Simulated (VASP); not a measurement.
# Te (Pm-3n) in VASP: a series of runs, part 2 of 2

VASP 6.6.1.

## (3) Single point, RPBE

INCAR

```
SYSTEM = Te
ALGO = Normal
EDIFF = 1E-7
ENCUT = 520
GGA = RP
ISIF = 2
ISMEAR = -1
LASPH = .True.
LCHARG = .False.
LREAL = .False.
LWAVE = .False.
NBANDS = 34
NELM = 60
PREC = Accurate
SIGMA = 0.1
```

KPOINTS

```
k-points
0
Gamma
  6 6 6
  0 0 0
```

POSCAR

```
Te
1.0
    6.2158002389      0.0000000000      0.0000000000
    0.0000000000      6.2158002389      0.0000000000
    0.0000000000      0.0000000000      6.2158002389
Te
8
Direct
    1.0000000000      0.0000000000      1.0000000000
    0.5000000000      0.5000000000      0.5000000000
    0.2500000000      1.0000000000      0.5000000000
    0.7500000000      0.0000000000      0.5000000000
    0.5000000000      0.2500000000      0.0000000000
    0.5000000000      0.7500000000      0.0000000000
    0.0000000000      0.5000000000      0.2500000000
    0.0000000000      0.5000000000      0.7500000000
```

Potentials or basis: VASP PAW PBE potentials, release 64 (Te).

Launch:

```bash
cat potpaw_PBE.64/Te/POTCAR > POTCAR
mpirun -np 1 vasp_std > vasp.out
```

OUTCAR:

```text
SYSTEM = Te
   EDIFF = 1E-7
   ENCUT = 520
   GGA = RP
   ISIF = 2
   ISMEAR = -1
   LASPH = .True.
   LREAL = .False.
   NELM = 60
   PREC = Accurate

 ion  position               nearest neighbor table
   1  0.000  0.000  0.000-   3 3.47   4 3.47   5 3.47   6 3.47   7 3.47   8 3.47   3 3.47   4 3.47
                             7 3.47   8 3.47   5 3.47   6 3.47
   2  0.500  0.500  0.500-   3 3.47   4 3.47   5 3.47   6 3.47   7 3.47   8 3.47   5 3.47   6 3.47
                             3 3.47   4 3.47   7 3.47   8 3.47
   3  0.250  0.000  0.500-   4 3.11   4 3.11   1 3.47   1 3.47   2 3.47   2 3.47
   4  0.750  0.000  0.500-   3 3.11   3 3.11   1 3.47   1 3.47   2 3.47   2 3.47
   5  0.500  0.250  0.000-   6 3.11   6 3.11   1 3.47   2 3.47   2 3.47   1 3.47
   6  0.500  0.750  0.000-   5 3.11   5 3.11   1 3.47   2 3.47   2 3.47   1 3.47
   7  0.000  0.500  0.250-   8 3.11   8 3.11   1 3.47   2 3.47   1 3.47   2 3.47
   8  0.000  0.500  0.750-   7 3.11   7 3.11   1 3.47   2 3.47   1 3.47   2 3.47

  LATTYP: Found a simple cubic cell.
 ALAT       =     6.2158002389

  Lattice vectors:

 A1 = (   6.2158002389,   0.0000000000,   0.0000000000)
 A2 = (   0.0000000000,   6.2158002389,   0.0000000000)
[... 193 lines left out ...]
  band No.  band energies     occupation
      1      -6.3118      2.00000
      2      -4.1994      2.00000
      3      -4.1994      2.00000
      4      -4.0559      2.00000
      5      -2.7097      2.00000
      6      -2.6303      2.00000
[... 729 lines left out ...]
     33      14.2684      0.00000
     34      14.2684      0.00000

------------------------ aborting loop because EDIFF is reached ----------------------------------------

  FORCE on cell =-STRESS in cart. coord.  units (eV):
  Direction    XX          YY          ZZ          XY          YZ          ZX
  --------------------------------------------------------------------------------------
  -------------------------------------------------------------------------------------
  Total       -0.5830384     -0.5830384     -0.5830384      0.0000000      0.0000000      0.0000000
  in kB       -3.8897044     -3.8897044     -3.8897044      0.0000000      0.0000000      0.0000000
  external PRESSURE =      -3.8897044 kB  Pullay stress =       0.0000000 kB

 VOLUME and BASIS-vectors are now :
 -----------------------------------------------------------------------------
  energy-cutoff  :      520.00
  volume of cell :      240.15
      direct lattice vectors                 reciprocal lattice vectors
     6.215800239  0.000000000  0.000000000     0.160880331  0.000000000  0.000000000
     0.000000000  6.215800239  0.000000000     0.000000000  0.160880331  0.000000000
     0.000000000  0.000000000  6.215800239     0.000000000  0.000000000  0.160880331

 POSITION                                       TOTAL-FORCE (eV/Angst)
 -----------------------------------------------------------------------------------
      0.00000      0.00000      0.00000        -0.000000     -0.000000     -0.000000
      3.10790      3.10790      3.10790        -0.000000     -0.000000     -0.000000
      1.55395      0.00000      3.10790         0.000000     -0.000000      0.000000
      4.66185      0.00000      3.10790        -0.000000      0.000000      0.000000
      3.10790      1.55395      0.00000         0.000000     -0.000000      0.000000
      3.10790      4.66185      0.00000        -0.000000      0.000000     -0.000000
      0.00000      3.10790      1.55395        -0.000000      0.000000     -0.000000
      0.00000      3.10790      4.66185         0.000000     -0.000000      0.000000
 -----------------------------------------------------------------------------------
    total drift:                               -0.000000     -0.000000      0.000000

  FREE ENERGIE OF THE ION-ELECTRON SYSTEM (eV)
  ---------------------------------------------------
  free  energy   TOTEN  =       -18.3732150975 eV

  energy  without entropy=      -18.0454039495  energy(sigma->0) =      -18.20930952
```

OSZICAR:

```text
N       E                     dE             d eps       ncg     rms          rms(c)
DAV:   1     0.221546210929E+03    0.22155E+03   -0.17553E+04  1360   0.115E+03
DAV:   2    -0.160520167325E+01   -0.22315E+03   -0.21537E+03  1812   0.171E+02
DAV:   3    -0.181496895749E+02   -0.16544E+02   -0.16016E+02  1630   0.481E+01
DAV:   4    -0.184688339314E+02   -0.31914E+00   -0.31827E+00  1482   0.793E+00
DAV:   5    -0.184775271698E+02   -0.86932E-02   -0.86927E-02  1592   0.144E+00    0.156E+01
DAV:   6    -0.183807253161E+02    0.96802E-01   -0.19061E-01  1458   0.199E+00    0.968E+00
DAV:   7    -0.183834253682E+02   -0.27001E-02   -0.13443E-01  1424   0.175E+00    0.273E+00
DAV:   8    -0.183731187535E+02    0.10307E-01   -0.24697E-02  1428   0.806E-01    0.722E-01
DAV:   9    -0.183735264794E+02   -0.40773E-03   -0.94796E-03  1436   0.330E-01    0.619E-01
DAV:  10    -0.183732186087E+02    0.30787E-03   -0.17886E-03  1422   0.158E-01    0.518E-01
DAV:  11    -0.183732459602E+02   -0.27352E-04   -0.53237E-04  1418   0.924E-02    0.251E-01
DAV:  12    -0.183732352743E+02    0.10686E-04   -0.10705E-05  1692   0.151E-02    0.180E-01
DAV:  13    -0.183732182995E+02    0.16975E-04   -0.11389E-05  1430   0.136E-02    0.515E-02
DAV:  14    -0.183732169586E+02    0.13409E-05   -0.38722E-06  1442   0.673E-03    0.271E-02
DAV:  15    -0.183732166826E+02    0.27598E-06   -0.15086E-07   930   0.167E-03    0.269E-02
DAV:  16    -0.183732150697E+02    0.16129E-05   -0.89403E-07  1412   0.353E-03    0.568E-03
DAV:  17    -0.183732150975E+02   -0.27811E-07   -0.13750E-07   790   0.147E-03
   1 F= -.18373215E+02 E0= -.18209310E+02  d E =-.327811E+00
```

Wall time 2.3 min (1 thread of Intel Xeon Platinum 8375C at 2.90GHz (Ice Lake), shared host); peak memory 0.38 GiB.

What came out:

```
Free energy            : -18.3732 eV
Pressure               : -0.4 GPa
Band gap on the k mesh : zero (band 24 reaches 7.68 eV, above the bottom of band 25 at 6.40 eV)
```

Caveat: the PAW data sets were made with another functional, which shifts forces and pressure a little; spin-orbit coupling is left out, which moves the levels of the heavy elements.

## (4) Relaxation of cell and atoms, RPBE

This run uses another cell than the first one, of 28.84 Å³/atom, 0.961 times its volume.

INCAR

```
PREC     = Accurate       # precision mode
ENCUT    = 600            # plane-wave cutoff, eV
EDIFF    = 1E-6           # SCF threshold, eV
ISMEAR   = -1             # smearing method
SIGMA    = 0.1            # smearing width, eV
LREAL    = False          # projectors in reciprocal space
LASPH    = True           # aspherical terms in the spheres
NELM     = 80             # most SCF steps
ALGO     = Normal         # electronic algorithm
ISIF     = 3              # what is computed and relaxed
LWAVE    = False          # write WAVECAR
LCHARG   = False          # write CHGCAR
GGA      = RP             # functional
IBRION   = 2              # ionic algorithm
NSW      = 80             # ionic steps
EDIFFG   = -0.01          # ionic threshold
```

KPOINTS

```
Automatic mesh
0
Gamma
  4 4 4
```

POSCAR

```
Te
1.0
    6.1330711348      0.0000000000      0.0000000000
    0.0000000000      6.1330711348      0.0000000000
    0.0000000000      0.0000000000      6.1330711348
Te
8
Direct
    0.0000000000      0.0000000000      0.0000000000
    0.5000000000      0.5000000000      0.5000000000
    0.2500000000      0.0000000000      0.5000000000
    0.7500000000      0.0000000000      0.5000000000
    0.5000000000      0.2500000000      0.0000000000
    0.5000000000      0.7500000000      0.0000000000
    0.0000000000      0.5000000000      0.2500000000
    0.0000000000      0.5000000000      0.7500000000
```

Launch:

```bash
cat potpaw_PBE.64/Te/POTCAR > POTCAR
mpirun -np 1 vasp_std > vasp.out
```

It took 3.2 min on 1 thread of Intel Xeon Platinum 8375C at 2.90GHz (Ice Lake), shared host; peak memory 0.38 GiB.

The run converged. Its results:

```yaml
Free_energy: -18.3322 eV
Relaxed_volume: 29.98 Å³/atom
Relaxed_cell: a = 6.213 Å, b = 6.213 Å, c = 6.213 Å, α = 90.00°, β = 90.00°, γ = 90.00°
Space_group_after_relaxing_to_0.05_Å: Pm-3n (No. 223)
Energy_gained_by_relaxing: 6.6 meV/atom
Ionic_steps: 3
Pressure_after_relaxing: 0.0 GPa
```

The path:
```csv
step,energy change (eV),largest force (eV/Å),pressure (GPa),volume (Å³)
1,0.0000,0.0000,1.92,230.69
2,-0.0489,0.0000,-0.46,242.43
3,-0.0527,0.0000,0.01,239.83
```

Final structure:
```yaml
crystal:
  lattice:
    - [6.21303, 0.00000, 0.00000]
    - [0.00000, 6.21303, 0.00000]
    - [0.00000, 0.00000, 6.21303]
  atoms:
    - { symbol: Te, position: [0.00000, 0.00000, 0.00000] }
    - { symbol: Te, position: [0.50000, 0.50000, 0.50000] }
    - { symbol: Te, position: [0.25000, 0.00000, 0.50000] }
    - { symbol: Te, position: [0.75000, 0.00000, 0.50000] }
    - { symbol: Te, position: [0.50000, 0.25000, 0.00000] }
    - { symbol: Te, position: [0.50000, 0.75000, 0.00000] }
    - { symbol: Te, position: [0.00000, 0.50000, 0.25000] }
    - { symbol: Te, position: [0.00000, 0.50000, 0.75000] }
```

Levels at points of the mesh, in eV from the Fermi level:
| k point | band 22 | band 23 | band 24 | band 25 | band 26 | band 27 |
| --- | --- | --- | --- | --- | --- | --- |
| (0.00, 0.00, 0.00) | -0.22 | -0.22 | 0.10 | 0.10 | 0.10 | 1.38 |
| (0.50, 0.00, 0.00) | -1.01 | -0.41 | -0.41 | 0.14 | 0.14 | 1.32 |
| (0.50, 0.50, 0.00) | -0.57 | -0.20 | -0.20 | 0.27 | 0.27 | 0.41 |
| (0.50, 0.50, 0.50) | -0.86 | -0.74 | -0.74 | -0.74 | -0.74 | -0.32 |

Caveat: the bands computed are all filled at some k points, so no gap is given; the PAW data sets were made with another functional, which shifts forces and pressure a little; spin-orbit coupling is left out, which moves the levels of the heavy elements.

## (5) Summary

```tsv
task	cell	k mesh	cutoff (eV)	gap on the mesh (eV)	pressure (GPa)
single point	a = 6.216 Å, 8 atoms	4 × 4 × 4	520	none	-0.1
single point	a = 6.216 Å, 8 atoms	6 × 6 × 6	520	none	-0.4
relaxation of cell and atoms	relaxed from a = 6.133 Å, 8 atoms	4 × 4 × 4	600	-	0.0
```

Alike in all rows: level RPBE; potentials or basis VASP PAW PBE potentials, release 64 (Te); no spin polarisation; smearing fermi-dirac 0.1 eV.

Caveats: the PAW data sets were made with another functional, which shifts forces and pressure a little; spin-orbit coupling is left out, which moves the levels of the heavy elements; the bands computed are all filled at some k points, so no gap is given (some runs).

Total energies depend on the potentials used, so only differences within one code and one set of settings carry meaning.

A closer look at the VASP input:

The output of one of the VASP runs behind these results (Te, RPBE, 4×4×4 mesh) holds a warning:

```
Your highest band is occupied at some k-points! Unless you are
performing a calculation for an insulator or semiconductor, without
unoccupied bands, you have included TOO FEW BANDS!! Please increase
the parameter NBANDS in file INCAR to ensure that the highest band
is unoccupied at all k-points. It is always recommended to include
a few unoccupied bands to accelerate the convergence of
molecular-dynamics runs (even for insulators or semiconductors),
since the presence of unoccupied bands improves wavefunction
prediction and helps to suppress 'band-crossings'.
```

With 29 bands the highest one wasn't always empty. A run without an empty band can't tell whether further states should be occupied, and if they should, its results are off.

The run was repeated with this line in the INCAR, all else as before:

```
NBANDS = 41
```

The warning no longer appears.

|  | first run | second run |
| --- | --- | --- |
| energy per atom, σ → 0 (eV) | -2.2706 | -2.2742 |
| relaxed volume per atom (Å³) | 29.98 | 29.94 |
| relaxed length of the first cell vector (Å) | 6.213 | 6.210 |

With the change the energy per atom falls by 0.0036 eV. As far as this setting goes, the second run's values are the better ones. The other settings and the input cell are as before, and weren't tested.

Both runs used VASP 6.6.1, the later one in a build with local bug fixes that don't change this comparison. The second took 182 s on one core of an Intel Xeon 6975P-C, on a shared host.
